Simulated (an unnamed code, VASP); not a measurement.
# Cross-check of K2NaAlH6 between VASP and the unnamed code

Wanted: the spread between two codes on one cell, functional and k mesh. The cell is taken from a series of runs on this material, whose earlier steps may have relaxed, scaled, displaced or heated it; both programs get it as it stands.

Program: the unnamed code. Level of theory: plane waves, with VASP 6.6.1 beside it; LDA. Results are calculated unless marked as measured.

**1. Set-up**

The structure is cubic, space group Fm-3m (No. 225). The conventional cell has a = 8.028 Å, b = 8.028 Å, c = 8.028 Å, α = 90.00°, β = 90.00°, γ = 90.00°. K has 12 H at 2.85 Å nearest. Nearest to Na lie 6 H at 2.25 Å. Al has 6 H at 1.76 Å nearest. Nearest to H lie 1 Al at 1.76 Å and 1 Na at 2.25 Å and 4 H at 2.49 Å and 4 K at 2.85 Å. Farther neighbours are not listed.

Coordinates:

```
K Na Al H
1.0
     0.00000    4.01403    4.01403
     4.01403    0.00000    4.01403
     4.01403    4.01403    0.00000
K Na Al H
2 1 1 6
Direct
  0.25000 0.25000 0.25000
  0.75000 0.75000 0.75000
  0.50000 0.50000 0.50000
  0.00000 0.00000 0.00000
  0.21953 0.78047 0.21953
  0.21953 0.78047 0.78047
  0.78047 0.21953 0.78047
  0.78047 0.21953 0.21953
  0.78047 0.78047 0.21953
  0.21953 0.21953 0.78047
```

**2. VASP: G0W0 gap, LDA**

Quasiparticle shifts depend on high empty states and on the cores, so they are the hardest test of two PAW sets.

Lines of VASP's logs that name or quote its potential files are left out.

The run reads the wave functions of an earlier VASP run, which isn't shown here.

Input file INCAR:

```
SYSTEM = K2NaAlH6
PREC = Accurate
ENCUT = 400
ISMEAR = 0
SIGMA = 0.01
LREAL = .FALSE.
GGA = CA
NBANDS = 103
ALGO = EVGW0
NELMGW = 1
ENCUTGW = 114.29
NOMEGA = 64
PRECFOCK = Fast
NBANDSGW = 26
LWAVE = .FALSE.
LCHARG = .FALSE.
```

Input file POSCAR:

```
K2NaAlH6
1.0
    0.0000000000      4.0140331500      4.0140331500
    4.0140331500      0.0000000000      4.0140331500
    4.0140331500      4.0140331500      0.0000000000
K Na Al H
2 1 1 6
Direct
    0.2500000000      0.2500000000      0.2500000000
    0.7500000000      0.7500000000      0.7500000000
    0.5000000000      0.5000000000      0.5000000000
    0.0000000000      0.0000000000      0.0000000000
    0.2195250200      0.7804749800      0.2195250200
    0.2195250200      0.7804749800      0.7804749800
    0.7804749800      0.2195250200      0.7804749800
    0.7804749800      0.2195250200      0.2195250200
    0.7804749800      0.7804749800      0.2195250200
    0.2195250200      0.2195250200      0.7804749800
```

Input file KPOINTS:

```
Automatic mesh
0
Gamma
2 2 2
0 0 0
```

Potentials, in the order of the species: K_sv_GW, Na_sv_GW, Al_GW and H_GW (LDA family, release 64).

On the command line:

```sh
export OMP_NUM_THREADS=3
mpirun -np 1 vasp_std
```

Numbers of over 12 decimals in the logs are rounded to 6 here.

The program printed:

```text
[banner, memory and clock lines left out]
running    1 mpi-ranks, on    1 nodes
 distrk:  each k-point on    1 cores,    1 groups
 distr:  one band on    1 cores,    1 groups
 Offloading initialized ...    1 GPUs detected
 POSCAR found type information on POSCAR K NaAlH
 POSCAR found :  4 types and      10 ions
|                                                                             |
|           W    W    AA    RRRRR   N    N  II  N    N   GGGG   !!!           |
|           W    W   A  A   R    R  NN   N  II  NN   N  G    G  !!!           |
|           W    W  A    A  R    R  N N  N  II  N N  N  G       !!!           |
|           W WW W  AAAAAA  RRRRR   N  N N  II  N  N N  G  GGG   !            |
|           WW  WW  A    A  R   R   N   NN  II  N   NN  G    G                |
|           W    W  A    A  R    R  N    N  II  N    N   GGGG   !!!           |
|                                                                             |
|     The default for ENCUTGWSOFT is different in this version of VASP.       |
|     please manually set ENCUTGWSOFT =114.29 in the INCAR file.              |
|                                                                             |

 LDA part: xc-table for (Slater(with rela. corr.)+CA(PZ))
 , standard interpolation
 found WAVECAR, reading the header
 POSCAR, INCAR and KPOINTS ok, starting setup
 FFT: planning ... GRIDC
 FFT: planning ... GRID_SOFT
 FFT: planning ... GRID
 reading WAVECAR
 the WAVECAR file was read successfully
 initial charge from wavefunction

 The Fermi energy was updated, please check that it is located mid-gap
 values below the HOMO (VB) or above the LUMO (CB) will cause erroneous energies
 E-fermi :   2.2688

 calculate exact exchange contribution
 the WAVEDER file was read successfully
energies w=
    0.000    0.000    0.887    0.000    1.771    0.000    2.652    0.000
    3.527    0.000    4.395    0.000    5.255    0.000    6.104    0.000
    6.944    0.000    7.772    0.000    8.589    0.000    9.395    0.000
[... 10 lines left out ...]
   58.614    0.000   62.666    0.000   67.383    0.000   72.948    0.000
   79.612    0.000   87.739    0.000   97.868    0.000  110.835    0.000
  128.011    0.000  151.812    0.000  186.928    0.000  243.821    0.000
 responsefunction array rank=     368
 LDA part: xc-table for (Slater(with rela. corr.)+CA(PZ))
 , standard interpolation

 allocating  64 responsefunctions rank=   368
 shmem allocating  64 responsefunctions rank=   368
 response function shared by NCSHMEM nodes    1
 Doing            64  frequencies on each core in blocks of            64
NQ=   1    0.0000    0.0000    0.0000,
|.........|.........|.........|.........|.........|.........|.........|.........
 performed         40000 updates of chi_q(r,r)
[... 6 lines left out ...]
|.........|.........|.........|.........|.........|.........|.........|.........
 performed        168000 updates of chi_q(r,r)
 total number of BLAS operations        168.21 Gflops
 resolving degeneracies of screened two electron integrals

 calculate QP shifts <psi_nk| G(iteration)W_0 |psi_nk>: iteration 1
 entering main loop
```

OUTCAR, selected parts (step 2):

```text
ion  position               nearest neighbor table
   1  0.250  0.250  0.250-
   2  0.750  0.750  0.750-
   3  0.500  0.500  0.500-
   4  0.000  0.000  0.000-   5 1.76   6 1.76   7 1.76   8 1.76   9 1.76  10 1.76
   5  0.220  0.780  0.220-   4 1.76
   6  0.220  0.780  0.780-   4 1.76
   7  0.780  0.220  0.780-   4 1.76
   8  0.780  0.220  0.220-   4 1.76
   9  0.780  0.780  0.220-   4 1.76
  10  0.220  0.220  0.780-   4 1.76

  LATTYP: Found a face centered cubic cell.
 ALAT       =     8.0280663000

 Subroutine GETGRP returns: Found 48 space group operations
 (whereof 48 operations were pure point group operations)

The static configuration has the point symmetry O_h .

 Found      3 irreducible k-points:

   k-points           NKPTS =      3   k-points in BZ     NKDIM =      8   number of bands    NBANDS=    103

   dimension x,y,z NGX =    40 NGY =   40 NGZ =   40
   dimension x,y,z NGXF=    80 NGYF=   80 NGZF=   80

   ENCUT  =  400.0 eV  29.40 Ry    5.42 a.u.   9.26  9.26  9.26*2*pi/ulx,y,z

   NELECT =      36.0000    total number of electrons

  energy-cutoff  :      400.00
  volume of cell :      129.35
      direct lattice vectors                 reciprocal lattice vectors
     0.000000000  4.014033150  4.014033150    -0.124562997  0.124562997  0.124562997
     4.014033150  0.000000000  4.014033150     0.124562997 -0.124562997  0.124562997
     4.014033150  4.014033150  0.000000000     0.124562997  0.124562997 -0.124562997

 k-points in reciprocal lattice and weights: Automatic mesh
   0.00000000  0.00000000  0.00000000       0.125
   0.50000000  0.00000000  0.00000000       0.500
   0.50000000  0.50000000  0.00000000       0.375

 E-fermi :   2.2688

 QP shifts <psi_nk| G(iteration)W_0 |psi_nk>: iteration 1
 for sc-GW calculations column KS-energies equals QP-energies in previous step
 and V_xc(KS)=  KS-energies - (<T + V_ion + V_H > + <T+V_H+V_ion>^1  + <V_x>^1)
 k-point   1 :       0.0000    0.0000    0.0000
  band No.  KS-energies  QP-energies   sigma(KS)   V_xc(KS)     V^pw_x(r,r')   Z            occupation Imag(sigma)
    ...
     15      -1.3608      -2.5086     -12.1411     -10.5993     -14.8460       0.7444       2.0000       0.2526
     16      -1.3608      -2.5086     -12.1411     -10.5993     -14.8460       0.7444       2.0000       0.2526
     17       0.7777      -0.2876     -12.1520     -10.7674     -14.2853       0.7694       2.0000       0.1818
     18       0.7777      -0.2876     -12.1520     -10.7674     -14.2853       0.7694       2.0000       0.1818
     19       3.2612       4.5319      -7.1583      -8.7510      -4.1188       0.7978       0.0000      -0.1604
     20       6.5478       7.7663      -7.1654      -8.7016      -3.7801       0.7932       0.0000      -0.2019
     21       6.5478       7.7663      -7.1654      -8.7016      -3.7801       0.7932       0.0000      -0.2019
     22       6.5478       7.7663      -7.1654      -8.7016      -3.7801       0.7932       0.0000      -0.2019
    ...

 k-point   2 :       0.5000    0.0000    0.0000
  band No.  KS-energies  QP-energies   sigma(KS)   V_xc(KS)     V^pw_x(r,r')   Z            occupation Imag(sigma)
    ...
     15      -1.0879      -2.2175     -12.2498     -10.7458     -14.8678       0.7510       2.0000       0.2380
     16      -1.0879      -2.2175     -12.2498     -10.7458     -14.8678       0.7510       2.0000       0.2380
     17       0.5112      -0.5834     -12.2651     -10.8367     -14.4487       0.7663       2.0000       0.1862
     18       0.5112      -0.5834     -12.2651     -10.8367     -14.4487       0.7663       2.0000       0.1862
     19       4.5028       5.7363      -7.0319      -8.5781      -3.8078       0.7977       0.0000      -0.1750
     20       5.1420       6.5408      -7.1786      -8.9356      -3.9870       0.7961       0.0000      -0.1793
     21       6.8972       8.4898      -7.3981      -9.4076      -3.9979       0.7926       0.0000      -0.2015
     22       6.8972       8.4898      -7.3981      -9.4076      -3.9979       0.7926       0.0000      -0.2015
    ...

 k-point   3 :       0.5000    0.5000    0.0000
  band No.  KS-energies  QP-energies   sigma(KS)   V_xc(KS)     V^pw_x(r,r')   Z            occupation Imag(sigma)
    ...
     15      -1.2081      -2.3711     -12.4893     -10.9364     -15.1720       0.7489       2.0000       0.2430
     16      -1.2081      -2.3711     -12.4893     -10.9364     -15.1720       0.7489       2.0000       0.2430
     17      -0.6596      -1.7286     -11.6515     -10.2434     -13.9213       0.7592       2.0000       0.2173
     18       1.2764       0.1709     -12.6151     -11.1730     -14.7648       0.7666       2.0000       0.1748
     19       4.4514       5.7055      -6.6729      -8.2334      -3.4244       0.8037       0.0000      -0.1727
     20       6.5505       8.1346      -7.4387      -9.4435      -4.0894       0.7901       0.0000      -0.2017
     21       6.5505       8.1346      -7.4387      -9.4435      -4.0894       0.7901       0.0000      -0.2017
     22       6.6524       8.4144      -7.1779      -9.3959      -3.7700       0.7944       0.0000      -0.2017
    ...
```

**3. The unnamed code: G0W0 gap, LDA**

The unnamed code runs on its default PAW (the set named soft_2) files.

The same cell, functional (in two slightly different forms) and mesh now go to the unnamed code, which takes its cutoff from its data sets.

Input file input.yaml:

```yaml
crystal:
  lattice:
    - [0.0, 4.01403315, 4.01403315]
    - [4.01403315, 0.0, 4.01403315]
    - [4.01403315, 4.01403315, 0.0]
  atoms:
    - { symbol: K, position: [0.25, 0.25, 0.25] }
    - { symbol: K, position: [0.75, 0.75, 0.75] }
    - { symbol: Na, position: [0.5, 0.5, 0.5] }
    - { symbol: Al, position: [0.0, 0.0, 0.0] }
    - { symbol: H, position: [0.21952502, 0.78047498, 0.21952502] }
    - { symbol: H, position: [0.21952502, 0.78047498, 0.78047498] }
    - { symbol: H, position: [0.78047498, 0.21952502, 0.78047498] }
    - { symbol: H, position: [0.78047498, 0.21952502, 0.21952502] }
    - { symbol: H, position: [0.78047498, 0.78047498, 0.21952502] }
    - { symbol: H, position: [0.21952502, 0.21952502, 0.78047498] }
kpoints:
  mp_grid: { grid: [2, 2, 2] }
hamiltonian:
  xc: lda
scf:
  occupations: { method: fixed }
gw:
  n_empty_bands: 85
  ecut_chi: 114.29
  qp_bands: [v2, c2]
  qp_kpoints: [[0.5, 0.5, 0.0], [0.0, 0.0, 0.0]]
  screening: { model: contour_deformation }
```

On the command line:

```sh
dft run input.yaml --threads 4 --pin off --max-ram 7372MiB --backend cpu --events-out ev --progress --plain --runs-dir out
```

The program printed:

```text
Engine: dft, aarch64-unknown-linux-gnu
Pseudopotentials: kind: paw
Pseudopotential: K, paw, valence charge 9, recommended cutoff 420 eV (normal), K.paw
Pseudopotential: Na, paw, valence charge 9, recommended cutoff 420 eV (normal), Na.paw
Pseudopotential: Al, paw, valence charge 3, recommended cutoff 420 eV (normal), Al.paw
[... 7 lines left out ...]
Symmetry: 48 space group operations
Space group: Fm-3m (ITA 225), of the structure as read, at distance tolerance 5.1e-5 Å
k-points: 3 of 8
Non-local potential: K, projectors of the file, l = 0: 3, l = 1: 2, l = 2: 2
Non-local potential: Na, projectors of the file, l = 0: 3, l = 1: 2, l = 2: 1
Non-local potential: Al, projectors of the file, l = 0: 2, l = 1: 2, l = 2: 1
Non-local potential: H, projectors of the file, l = 0: 2, l = 1: 1
PAW form: soft (Blöchl's): semilocal exchange-correlation on the pseudo side does not see the compensation charge
PAW frozen core: K, regenerated for the run's functional, and the local potential with it (the file was generated under x = pbe(κ = 0.804, μ = 0.219515), c = pbe(β = 0.066725))
PAW frozen core: Na, regenerated for the run's functional, and the local potential with it (the file was generated under x = pbe(κ = 0.804, μ = 0.219515), c = pbe(β = 0.066725))
PAW frozen core: Al, regenerated for the run's functional, and the local potential with it (the file was generated under x = pbe(κ = 0.804, μ = 0.219515), c = pbe(β = 0.066725))
PAW one-centre angular grid: K, 110 points (default); XC on 64 Gauss nodes
PAW one-centre angular grid: Na, 110 points (default); XC on 64 Gauss nodes
PAW one-centre angular grid: Al, 110 points (default); XC on 64 Gauss nodes
PAW one-centre angular grid: H, 110 points (default); XC on 64 Gauss nodes
Initial density: superposition of atomic densities (neutral atoms: chi_scale 0, normalization atom), corrected by the library's trained network
Initial wavefunctions: pseudopotential atomic-orbital guess
Functional: x = slater, c = lda
SCF iter   1: F=—  HF=-5068.485341 eV  |F-HF|=—  |Δ(HF+E_count)|=         —  Δρ=8.86e-3  dr2=6.98e-2  ethr=1.77e-3  ⟨swp⟩=4.7  Hψ=343  notcnv=0  defer=18
preconditioner: auto → none  [insulator: Δε(μ)=1.881 eV  Ē_g=13.748 eV  n_scr=14 (ndim 8)  ℏωp=16.0 eV  f_vac=0.000  ε∞_Penn≈2.4]
SCF iter   2: F=—  HF=-5068.456763 eV  |F-HF|=—  |Δ(HF+E_count)|=   2.86e-2  Δρ=2.90e-3  dr2=6.39e-3  ethr=1.94e-4  ⟨swp⟩=2.3  Hψ=163  notcnv=0  defer=20
SCF iter   3: F=—  HF=-5068.454338 eV  |F-HF|=—  |Δ(HF+E_count)|=   2.42e-3  Δρ=4.74e-4  dr2=2.83e-4  ethr=1.77e-5  ⟨swp⟩=2.0  Hψ=102  notcnv=0  defer=21
SCF iter   4: F=—  HF=-5068.454252 eV  |F-HF|=—  |Δ(HF+E_count)|=   8.59e-5  Δρ=1.68e-4  dr2=1.24e-5  ethr=7.87e-7  ⟨swp⟩=2.0  Hψ=92  notcnv=0  defer=16
SCF iter   5: F=—  HF=-5068.454249 eV  |F-HF|=—  |Δ(HF+E_count)|=   2.89e-6  Δρ=3.43e-5  dr2=4.53e-7  ethr=3.44e-8  ⟨swp⟩=2.3  Hψ=127  notcnv=0  defer=9
SCF iter   6: F=-5068.454249 eV  HF=-5068.454249 eV  |F-HF|=2.41e-9  |Δ(HF+E_count)|=   7.71e-8  Δρ=3.33e-6  dr2=7.90e-9  ethr=2.78e-10  ⟨swp⟩=11.0  Hψ=460  notcnv=0
SCF 1 converged in 6 iterations: F = -5068.454249 eV  dr2 = 7.90e-9
  greatest PAW one-centre occupation: 0.999 electrons in one spin orbital (limit 2), on the Na atom at site 2 (counted from 0), in its partial waves of l = 0
NSCF: frozen V_eff on 3 k-points
G₀W₀ screening: q 1/3
[... further progress lines ...]
NSCF: frozen V_eff on 1 k-points
NSCF: frozen V_eff on 1 k-points
SCF converged after 6 iterations
Free energy (F): -5068.454249 eV
Harris-Foulkes:  -5068.454249 eV  (|F-HF|=2.41e-9)
Internal energy: -5068.454249 eV  (E = F + TS)
E sigma→0 (E₀):  -5068.454249 eV
Fermi energy:    2.776733 eV
--- Per-component energies (eV) ---
  E_band       = -440.422986
  E_kinetic    = 733.895914
  E_local      = -2551.091855  (includes V_loc(G=0)·N_el)
  E_nonlocal   = 165.416113
  E_hartree    = 898.145520
  E_xc         = -397.440401
  E_vxc        = -476.555560  (∫ρ·V_xc dr)
  E_paw        = -2175.691921  (= ΣΔE_a)
  E_vpaw       = -108.373034  (= ΣTr[D̂ρ^β])
  E_aug_tail   = -0.007390  (compensation charges beyond the density's cutoff)
  E_ewald      = -1742.391835
  E_core_change = 0.711606  (= ΣΔE_core)
  E_smearing   = -0.000000  (= −TS)
  E_closure    = 0.000000  (closes the sum)
  Σ components = -5068.454249   (vs F -5068.454249, Δ=0.00e0)
--- Band table (eV) ---
  k-point 0: bands = [... 14 lower, 0.1544, 0.1544, 2.2847, 2.2847, 4.7773, 8.0766, 8.0766, 8.0766, ... 6 higher]
  k-point 1: bands = [... 14 lower, 0.4276, 0.4276, 2.0171, 2.0171, 6.0226, 6.6623, 8.4204, 8.4204, ... 6 higher]
  k-point 2: bands = [... 14 lower, 0.3067, 0.3067, 0.8481, 2.7767, 5.9698, 8.0774, 8.0774, 8.1760, ... 6 higher]
--- G₀W₀: contour deformation, 6 samples at zero and on the imaginary axis and 1 off it, 8 q-points, 85 empty bands' worth ---
  eigenvalues of the whole cell's RPA ε∞ on this k-mesh (on a slab, of 1 + 4πα/V) = 3.8030, 3.8030, 3.8030; static W/v taken at q = 0 is 0.262950
  bands read: the sum over 103 bands ends inside a degenerate multiplet in 1 slot, whose members it reads at an even weight; the widest, k=1: bands 103 to 104 (counted from 1) at 1/2 each
    ik  band        ε_KS         Σx   Σc(E_QP)       V_xc       Z   E_QP_lin       E_QP  E_QP is
     0    17      2.2847   -14.3791     2.4894   -10.8360  0.7688     1.2128     1.2311  root
     0    18      2.2847   -14.3791     2.4894   -10.8360  0.7688     1.2128     1.2311  root
     0    19      4.7773    -5.3954    -3.4052   -10.0133  0.8067     6.0098     5.9900  root
     0    20      8.0766    -4.4030    -3.7722    -9.3220  0.8005     9.2513     9.2234  root
     2    17      0.8481   -14.1750     2.6486   -10.4724  0.7573    -0.2255    -0.2059  root
     2    18      2.7767   -14.8517     2.5219   -11.2343  0.7697     1.6625     1.6812  root
     2    19      5.9698    -3.8580    -3.6058    -8.6607  0.8135     7.1877     7.1666  root
     2    20      8.0774    -4.6919    -3.8448   -10.0392  0.7983     9.6225     9.5801  root
```

The job ended after 1.8 s (4 threads of Arm Neoverse V2, shared host; peak memory 0.38 GiB).

**4. Differences**

Known differences besides the potentials themselves: the two LDA forms differ slightly; fixed occupations in the unnamed code, narrow Gaussian smearing in VASP; the cutoff is 420 eV in the unnamed code and 400 eV in VASP; VASP's log shows a relativistic correction to its local exchange, the unnamed code's none; the unnamed code integrates over frequency by contour deformation, VASP on a grid of NOMEGA points; the unnamed code's G0W0 levels solve the quasiparticle equation, VASP's are linearised. Total energies have different zeros and are not compared.

Both answers:

```tsv
quantity	unnamed code	VASP	difference
G0W0 gap on the mesh (eV)	4.31	4.36	-0.05
Kohn-Sham gap under it (eV)	2.00	1.98	+0.02
```

**5. What came out**

| Property | Result |
| --- | --- |
| difference in G0W0 gap on the mesh (G0W0 gap, LDA) | -0.052 eV |

**Reading.** The difference in G0W0 gap on the mesh is -0.052 eV (G0W0 gap, LDA). Such differences can come from data sets, numerical settings and the points named under the comparisons, not from the functional's error against experiment.

**A fault in the set-up: too few frequencies**

One setting of VASP's run of step 2 needs a second look, although the log doesn't warn of it: the frequency grid. The input set NOMEGA = 64 and nothing else about the grid, which reaches 244 eV with a spacing of 0.79 eV near 10 eV. Unless CSHIFT is set, fewer frequencies also mean a wider broadening of the response, and a wide broadening shifts the quasiparticle levels.

The rerun takes more frequencies, sets the end of the grid's dense part (OMEGAMAX), and fixes CSHIFT so that grid and broadening can be tested one at a time. After a fresh ground state and empty bands, the GW step runs with these changes:

```diff
-NBANDS = 103
+NBANDS = 104
-NOMEGA = 64
+NOMEGA = 384
+MAXMEM = 1400
+OMEGAMAX = 30
+CSHIFT = 0.2
```

MAXMEM only caps each rank's memory. NBANDS is rounded up to a multiple of the ranks. Started by `mpirun -np 8 vasp_std`, it gives these band edges in OUTCAR:

```text
 k-point   3 :       0.5000    0.5000    0.0000
  band No.  KS-energies  QP-energies   sigma(KS)   V_xc(KS)     V^pw_x(r,r')   Z            occupation Imag(sigma)
    ...
     18       1.2764       0.1811     -12.6032     -11.1730     -14.7648       0.7658       2.0000       0.0406
    ...
 k-point   1 :       0.0000    0.0000    0.0000
  band No.  KS-energies  QP-energies   sigma(KS)   V_xc(KS)     V^pw_x(r,r')   Z            occupation Imag(sigma)
    ...
     19       3.2612       4.4935      -7.2120      -8.7510      -4.1188       0.8007       0.0000      -0.0357
```

The series that tests it:

| run | NOMEGA | OMEGAMAX (eV) | CSHIFT (eV) | spacing near 10 eV (eV) | gap (eV) |
| --- | --- | --- | --- | --- | --- |
| first run | 64 | default | default | 0.79 | 4.361 |
| the same again | 64 | default | default | 0.79 | 4.363 |
| test | 192 | 30 | 0.4 | 0.30 | 4.322 |
| test | 192 | 30 | 0.2 | 0.30 | 4.306 |
| rerun | 384 | 30 | 0.2 | 0.15 | 4.312 |

Doubling the grid from 192 to 384 points moves the gap by 6 meV. Halving the broadening from 0.4 to 0.2 eV moves it by 16 meV. So the frequency integration is now good to about 0.02 eV. The first run was on 1 × NVIDIA H100 80GB HBM3 (shared with other runs) with 1 MPI rank × 3 threads of AMD EPYC 7R13 (Zen 3), shared host. The new runs used another build of VASP 6.6.1, on 8 MPI ranks of AMD EPYC (Zen 3) in a virtual machine, shared host.

The quasiparticle gap on this mesh is 4.31 eV, not 4.36 eV: the first grid put it 0.05 eV (1 %) too high. The GW correction to the starting gap is +2.33 eV in place of +2.38 eV. The smallest direct gap goes from 4.82 to 4.77 eV. Any other number that rests on VASP's first quasiparticle levels is still that of the coarse grid. Convergence in the bands, the response cutoff and the k mesh is a separate matter, which this test doesn't settle.

Beside the unnamed code, whose run is unchanged:

| quantity (eV) | unnamed code | VASP, first | VASP, rerun | difference, first | difference, rerun |
| --- | --- | --- | --- | --- | --- |
| G0W0 gap | 4.31 | 4.36 | 4.31 | -0.05 | 0.00 |

The two programs' G0W0 gaps were 0.05 eV apart, and now agree to 0.01 eV. Most of the first difference came from VASP's frequency grid.

[Lines on the potential files, build, host, timing and source positions are cut from VASP's logs without a mark.]

[Logs are printed without paths, hosts, clocks, repeated set-up lines and the standing remarks that a program may print on its own settings, such as how far it seeks lower states.]

[Hosts, paths, dates, database ids (printed as entryN), source tags and the programs' standing remarks are cut or masked in the printed files.]

[VASP runs that did not converge can be left out without a line of their own.]
